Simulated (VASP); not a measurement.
# K2Se: a GW gap and what it depends on, part 2 of 2

Aim: test the GW correction to the gap of K2Se. The starting structure is a measured crystal structure from the Crystallography Open Database. Cell and atoms stay as given.

VASP 6.6.1.

Results so far: G0W0 (response cutoff 100 eV, 4×4×4 mesh) 3.59 eV; G0W0 (response cutoff 160 eV, 4×4×4 mesh) 3.71 eV; G0W0 (response cutoff 240 eV, 4×4×4 mesh) 3.75 eV.

## 5. GW0 with iterated eigenvalues (response cutoff 160 eV, 4×4×4 mesh)

Level of this step: evGW0 on LDA; plane waves and PAW (Se_GW, K_sv_GW) (VASP).

It reads the orbitals and their derivatives (WAVECAR and WAVEDER) of a run with the empty bands, which follows a ground-state run; neither is shown.

INCAR reads:

```
SYSTEM = K2Se
PREC = Accurate
ENCUT = 300
ISMEAR = 0
SIGMA = 0.01
LREAL = .FALSE.
GGA = CA
NBANDS = 520
ALGO = EVGW0
NELMGW = 4
ENCUTGW = 160
NOMEGA = 40
PRECFOCK = Fast
NBANDSGW = 20
LWAVE = .FALSE.
LCHARG = .FALSE.
```

POSCAR reads:

```
K2Se
1.0
    0.0000000000      3.8380000000      3.8380000000
    3.8380000000      0.0000000000      3.8380000000
    3.8380000000      3.8380000000      0.0000000000
Se K
1 2
Direct
    0.0000000000      0.0000000000      0.0000000000
    0.7500000000      0.7500000000      0.7500000000
    0.2500000000      0.2500000000      0.2500000000
```

KPOINTS reads:

```
Automatic mesh
0
Gamma
4 4 4
0 0 0
```

Potentials, in the order of the species: Se_GW and K_sv_GW (LDA family, release 64).

The run is started by

```
$ mpirun -np 4 vasp_std
```

Output:

```text
[banner, memory and clock lines left out]
running    4 mpi-ranks, on    1 nodes
[...]
[... a notice as in an earlier step ...]

 LDA part: xc-table for (Slater(with rela. corr.)+CA(PZ))
 , standard interpolation
 found WAVECAR, reading the header
 POSCAR, INCAR and KPOINTS ok, starting setup
[...]
reading WAVECAR
 the WAVECAR file was read successfully
 initial charge from wavefunction
 available memory per node:    148.25 GB, setting MAXMEM to    151809

 The Fermi energy was updated, please check that it is located mid-gap
 values below the HOMO (VB) or above the LUMO (CB) will cause erroneous energies
 E-fermi :   1.5170

 calculate exact exchange contribution
 the WAVEDER file was read successfully
energies w=
    0.000    0.000    0.841    0.000    1.677    0.000    2.503    0.000
    3.317    0.000    4.114    0.000    4.894    0.000    5.656    0.000
    6.402    0.000    7.132    0.000    7.850    0.000    8.557    0.000
[...]
total number of BLAS operations       8494.74 Gflops
NQ=   4    0.2500    0.2500    0.0000,
|.........|.........|.........|.........|.........|.........|.........|.........
 performed       5511000 updates of chi_q(r,r)
 total number of BLAS operations      11951.41 Gflops
NQ=   5    0.5000    0.2500    0.0000,
|.........|.........|.........|.........|.........|.........|.........|.........
 performed       7539000 updates of chi_q(r,r)
 total number of BLAS operations      16271.76 Gflops
NQ=   6   -0.2500    0.2500    0.0000,
|.........|.........|.........|.........|.........|.........|.........|.........
 performed       9359000 updates of chi_q(r,r)
 total number of BLAS operations      20270.22 Gflops
NQ=   7    0.5000    0.5000    0.0000,
|.........|.........|.........|.........|.........|.........|.........|.........
 performed      10596000 updates of chi_q(r,r)
 total number of BLAS operations      22989.37 Gflops
NQ=   8   -0.2500    0.5000    0.2500,
|.........|.........|.........|.........|.........|.........|.........|.........
 performed      12166000 updates of chi_q(r,r)
 total number of BLAS operations      26335.01 Gflops
 resolving degeneracies of screened two electron integrals

 calculate QP shifts <psi_nk| G(iteration)W_0 |psi_nk>: iteration 4
 entering main loop
```

Wall time 37 min (4 MPI ranks of AMD EPYC 7R43, shared host); peak memory 2.2 GiB; 2.5 h of CPU time.

Parts of OUTCAR (step 5):

```text
 QP shifts <psi_nk| G(iteration)W_0 |psi_nk>: iteration 2
 k-point   1 :       0.0000    0.0000    0.0000
  band No. old QP-enery  QP-energies   sigma(KS)   T+V_ion+V_H  V^pw_x(r,r')   Z            occupation Imag(sigma)
    ...
      9     -10.4312     -10.7753     -14.2910       3.3443     -19.6237       0.6677       2.0000       1.3228
     10      -0.6782      -0.9092     -12.3451      11.3544     -13.6759       0.7394       2.0000       0.2160
     11      -0.6782      -0.9092     -12.3451      11.3544     -13.6759       0.7394       2.0000       0.2160
     12      -0.6782      -0.9092     -12.3451      11.3544     -13.6759       0.7394       2.0000       0.2160
     13       3.1169       3.2054      -5.8860       9.1113      -3.1231       0.8160       0.0000      -0.1384
     14       7.1114       7.3031      -7.2346      14.5898      -3.7020       0.7863       0.0000      -0.2066
     15       7.1114       7.3031      -7.2346      14.5898      -3.7020       0.7863       0.0000      -0.2066
     16       8.9817       9.1537      -7.4638      16.6669      -3.6612       0.7769       0.0000      -0.3619
    ...

 QP shifts <psi_nk| G(iteration)W_0 |psi_nk>: iteration 3
 k-point   1 :       0.0000    0.0000    0.0000
  band No. old QP-enery  QP-energies   sigma(KS)   T+V_ion+V_H  V^pw_x(r,r')   Z            occupation Imag(sigma)
    ...
      9     -10.7753     -10.8722     -14.2654       3.3443     -19.6237       0.6651       2.0000       1.3339
     10      -0.9092      -0.9591     -12.3311      11.3544     -13.6759       0.7398       2.0000       0.2171
     11      -0.9092      -0.9591     -12.3311      11.3544     -13.6759       0.7398       2.0000       0.2171
     12      -0.9092      -0.9591     -12.3311      11.3544     -13.6759       0.7398       2.0000       0.2171
     13       3.2054       3.2165      -5.8923       9.1113      -3.1231       0.8160       0.0000      -0.1387
     14       7.3031       7.3307      -7.2515      14.5898      -3.7020       0.7851       0.0000      -0.2088
     15       7.3031       7.3307      -7.2515      14.5898      -3.7020       0.7851       0.0000      -0.2088
     16       9.1537       9.1758      -7.4848      16.6669      -3.6612       0.7775       0.0000      -0.3672
    ...

 QP shifts <psi_nk| G(iteration)W_0 |psi_nk>: iteration 4
 k-point   1 :       0.0000    0.0000    0.0000
  band No. old QP-enery  QP-energies   sigma(KS)   T+V_ion+V_H  V^pw_x(r,r')   Z            occupation Imag(sigma)
    ...
      9     -10.8722     -10.8985     -14.2565       3.3443     -19.6237       0.6566       2.0000       1.3384
     10      -0.9591      -0.9702     -12.3285      11.3544     -13.6759       0.7399       2.0000       0.2173
     11      -0.9591      -0.9702     -12.3285      11.3544     -13.6759       0.7399       2.0000       0.2173
     12      -0.9591      -0.9702     -12.3285      11.3544     -13.6759       0.7399       2.0000       0.2173
     13       3.2165       3.2176      -5.8935       9.1113      -3.1231       0.8160       0.0000      -0.1388
     14       7.3307       7.3344      -7.2544      14.5898      -3.7020       0.7849       0.0000      -0.2092
     15       7.3307       7.3344      -7.2544      14.5898      -3.7020       0.7849       0.0000      -0.2092
     16       9.1758       9.1782      -7.4880      16.6669      -3.6612       0.7770       0.0000      -0.3677
    ...

[... 3 parts as in an earlier step ...]

[... 1 further part left out ...]
[key lines of the parts left out:]
E-fermi :   1.5170
```

GW0 with iterated eigenvalues (response cutoff 160 eV, 4×4×4 mesh): the quasiparticle gap on this mesh is 4.095 eV, +2.189 eV from the LDA gap on the same points, with 520 bands.

## 6. The runs compared

```
                                                               run  LDA gap on the mesh (eV)  GW gap (eV)  correction (eV)  bands
                         G0W0 (response cutoff 100 eV, 4×4×4 mesh)                     1.907        3.589            1.683    260
                         G0W0 (response cutoff 160 eV, 4×4×4 mesh)                     1.907        3.707              1.8    520
                         G0W0 (response cutoff 240 eV, 4×4×4 mesh)                     1.907        3.754            1.848    956
GW0 with iterated eigenvalues (response cutoff 160 eV, 4×4×4 mesh)                     1.907        4.095            2.189    520
```

## 7. Results

| Property | Result |
| --- | --- |
| gap, G0W0 (response cutoff 100 eV, 4×4×4 mesh) | 3.589 eV |
| gap, G0W0 (response cutoff 160 eV, 4×4×4 mesh) | 3.707 eV |
| gap, G0W0 (response cutoff 240 eV, 4×4×4 mesh) | 3.754 eV |
| gap, GW0 with iterated eigenvalues (response cutoff 160 eV, 4×4×4 mesh) | 4.095 eV |

The correction to the LDA gap of K2Se is +1.683 eV at a response cutoff of 100 eV, +1.800 eV at a response cutoff of 160 eV, +1.848 eV at a response cutoff of 240 eV. The number of bands rises with the cutoff. The quasiparticle gap is indirect in all runs, and the LDA gap on the same mesh may lie between other points, in which case the correction mixes two transitions. Iterating the eigenvalues in G raises the gap by +0.389 eV. From a response cutoff of 160 to 240 eV the correction still moves by +0.048 eV, so cutoff and bands aren't shown to be converged. The LDA gap along the bands, from another run on this structure, is 1.905 eV. On the 4×4×4 mesh it is 1.907 eV, so this mesh comes close to the edges. Further runs on this material are not shown.

## Rerun on a finer frequency grid

The main run discussed here is from an earlier part, so its input isn't shown above.

One setting of the run of G0W0 on LDA for K2Se with 956 bands and a gap of 3.754 eV needs a second look, although the log doesn't warn of it: the frequency grid. The input set NOMEGA = 40 and nothing else about the grid, which reaches 292 eV with a spacing of 0.70 eV near 10 eV. Unless CSHIFT is set, fewer frequencies also mean a wider broadening of the response, and a wide broadening shifts the quasiparticle levels.

The cure is more frequencies, with the end of the grid's dense part (OMEGAMAX) set by hand. CSHIFT is fixed as well, or the broadening would change with every grid. After a fresh ground state and empty bands, the GW step runs with these changes:

```diff
-NBANDS = 956
+NBANDS = 957
-NOMEGA = 40
+NOMEGA = 384
+MAXMEM = 1400
+OMEGAMAX = 30
+CSHIFT = 0.2
```

MAXMEM only caps each rank's memory. NBANDS is rounded up to a multiple of the ranks. Started by `mpirun -np 29 vasp_std`, it gives these band edges in OUTCAR:

```text
 k-point   7 :       0.5000    0.5000    0.0000
  band No.  KS-energies  QP-energies   sigma(KS)   V_xc(KS)     V^pw_x(r,r')   Z            occupation Imag(sigma)
    ...
     12       0.5637      -0.6035     -12.8332     -11.2342     -14.0704       0.7300       2.0000       0.0361
    ...
 k-point   1 :       0.0000    0.0000    0.0000
  band No.  KS-energies  QP-energies   sigma(KS)   V_xc(KS)     V^pw_x(r,r')   Z            occupation Imag(sigma)
    ...
     13       2.4703       3.0387      -5.9334      -6.6410      -3.1231       0.8032       0.0000      -0.0411
```

One finer run alone wouldn't show convergence, so it is part of a series:

| run | NOMEGA | OMEGAMAX (eV) | CSHIFT (eV) | spacing near 10 eV (eV) | gap (eV) | wall time |
| --- | --- | --- | --- | --- | --- | --- |
| first run | 40 | default | default | 0.70 | 3.754 | 35 min |
| the same again | 40 | default | default | 0.70 | 3.754 | 7.4 min |
| test | 192 | 30 | 0.4 | 0.30 | 3.663 | 15 min |
| test | 192 | 30 | 0.2 | 0.30 | 3.641 | 13 min |
| rerun | 384 | 30 | 0.2 | 0.15 | 3.642 | 18 min |

Doubling the grid from 192 to 384 points moves the gap by 1 meV. Halving the broadening from 0.4 to 0.2 eV moves it by 22 meV. That leaves about 0.02 eV of doubt from the frequency integration. The first run was on 4 MPI ranks of AMD EPYC 7R43 (Zen 3), shared host. The new runs used another build of VASP 6.6.1, on 29 MPI ranks of AMD EPYC (Zen 5) in a virtual machine, shared host.

Each of these GW runs was repeated in this way:

| run | first gap (eV) | rerun (eV) | change (eV) | direct gap (eV) | NOMEGA | last doubling (eV) | wall time, on various hosts |
| --- | --- | --- | --- | --- | --- | --- | --- |
| G0W0 on LDA, 260 bands, ENCUTGW 100 eV | 3.589 | 3.487 | -0.102 | 3.687 → 3.588 | 40 → 384 | -0.001 | 2.4 min (4 ranks) → 2.2 min (5 ranks) |
| G0W0 on LDA, 520 bands, ENCUTGW 160 eV | 3.707 | 3.597 | -0.110 | 3.795 → 3.689 | 40 → 384 | -0.002 | 7.3 min (4 ranks) → 9.4 min (13 ranks) |
| evGW0 on LDA, 520 bands, ENCUTGW 160 eV (step 5) | 4.095 | 3.991 | -0.105 | 4.188 → 4.083 | 40 → 384 | +0.003 | 37 min (4 ranks) → 29 min (13 ranks) |
| G0W0 on LDA, 956 bands, ENCUTGW 240 eV | 3.754 | 3.642 | -0.112 | 3.837 → 3.728 | 40 → 384 | +0.001 | 35 min (4 ranks) → 18 min (29 ranks) |

The coarse grids put every gap too high, by 0.10 to 0.11 eV. The reruns' values replace them. Differences between these gaps change by up to 0.010 eV. Anything else that rests on VASP's first quasiparticle levels still carries the first grid's error. The reruns keep the bands, response cutoff and k mesh of the first, so they say nothing about convergence in those.

[Lines on the potential files, build, host, timing and source positions are cut from VASP's logs without a mark.]

[Logs are printed without paths, hosts, clocks, repeated set-up lines and the standing remarks that a program may print on its own settings, such as how far it seeks lower states.]

[Hosts, paths, dates, database ids (printed as entryN), source tags and the programs' standing remarks are cut or masked in the printed files.]
